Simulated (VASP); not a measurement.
The system is Si3Ge.

```
CELL_PARAMETERS angstrom
2.71181 0.00000 0.00000
-1.35590 2.34850 0.00000
0.00000 0.00000 10.18619
ATOMIC_POSITIONS crystal
Si 0.00000 0.00000 0.00000
Si 0.00000 0.00000 0.25000
Si 0.00000 0.00000 0.75000
Ge 0.00000 0.00000 0.50000
```

```yaml
Program: VASP 6.6.1
Task: relaxation of cell and atoms
Functional: PBE
Potentials_or_basis: VASP PAW PBE potentials, release 64 (Si, Ge_d)
Cutoff: 500 eV
k_mesh: 6 × 6 × 2
Occupations: gaussian, width 0.1 eV
Spin: no spin polarisation
```

At the start: pressure -0.5 GPa; volume 16.22 Å³/atom.

Where does the relaxation end?

Over 7 steps the energy falls by 58.4 meV/atom and the volume is 16.28 Å³/atom (+0.4 %); space group P6/mmm (No. 191, to 0.1 Å) before and after.

The path:
| step | energy change (eV) | largest force (eV/Å) | pressure (GPa) | volume (Å³) |
| --- | --- | --- | --- | --- |
| 1 | 0.0000 | 0.6388 | -0.48 | 64.87 |
| 2 | -0.2146 | 0.3308 | 0.55 | 64.32 |
| 3 | -0.2169 | 0.3038 | 0.69 | 64.26 |
| 4 | -0.2170 | 0.2938 | 0.75 | 64.24 |
| 5 | -0.2264 | 0.2073 | -0.15 | 64.94 |
| 6 | -0.2293 | 0.1211 | -1.05 | 65.72 |
| 7 | -0.2334 | 0.0246 | -0.08 | 65.12 |

Final structure:
```xyz
4
Lattice="2.6525 0.0000 0.0000 -1.3262 2.2971 0.0000 0.0000 0.0000 10.6878" Properties=species:S:1:pos:R:3 pbc="T T T"
Si    0.0000    0.0000    0.0000
Si   -1.3262    2.2971    2.5827
Si    0.0000    0.0000    8.1052
Ge    0.0000    0.0000    5.3439
```

Caveat: the k points lie up to 0.46 Å⁻¹ apart in the final cell; the highest band isn't always empty, so the run may have too few bands.

Run time: the PBE cell relaxation behind this (4 atoms in its input) took 2.6 min of wall time on one MPI rank of Intel Xeon 8259CL. Command: `mpirun -np 1 vasp_std > vasp.out`. The host was shared with other jobs, which can slow a run.

A second look at the settings:

There is a warning in the output of the VASP run above:

```
Your highest band is occupied at some k-points! Unless you are
performing a calculation for an insulator or semiconductor, without
unoccupied bands, you have included TOO FEW BANDS!! Please increase
the parameter NBANDS in file INCAR to ensure that the highest band
is unoccupied at all k-points. It is always recommended to include
a few unoccupied bands to accelerate the convergence of
molecular-dynamics runs (even for insulators or semiconductors),
since the presence of unoccupied bands improves wavefunction
prediction and helps to suppress 'band-crossings'.
```

With 17 bands the highest one wasn't always empty. A run without an empty band can't tell whether further states should be occupied, and if they should, its results are off.

The run was repeated with this line in the INCAR, all else as before:

```
NBANDS = 24
```

The warning no longer appears.

|  | first run | second run |
| --- | --- | --- |
| energy per atom, σ → 0 (eV) | -4.8325 | -4.8389 |
| relaxed volume per atom (Å³) | 16.28 | 16.46 |
| relaxed length of the first cell vector (Å) | 2.652 | 2.663 |
| relaxed length of the third cell vector (Å) | 10.688 | 10.720 |

With the change the energy per atom falls by 0.0064 eV and the relaxed volume per atom grows by 0.18 Å³ (1.1 %). A relaxation stops anywhere within its force threshold, so in a soft cell part of that change may come from there. As far as this setting goes, the second run's values are the better ones. But the second run ends far from its input cell, whose plane waves it kept, so it should be relaxed again from there. The other settings and the input cell are as before, and weren't tested.

Both runs used VASP 6.6.1, the later one in a build with local bug fixes that don't change this comparison. The second took 86 s on one core of an Intel Xeon 6975P-C, on a shared host.
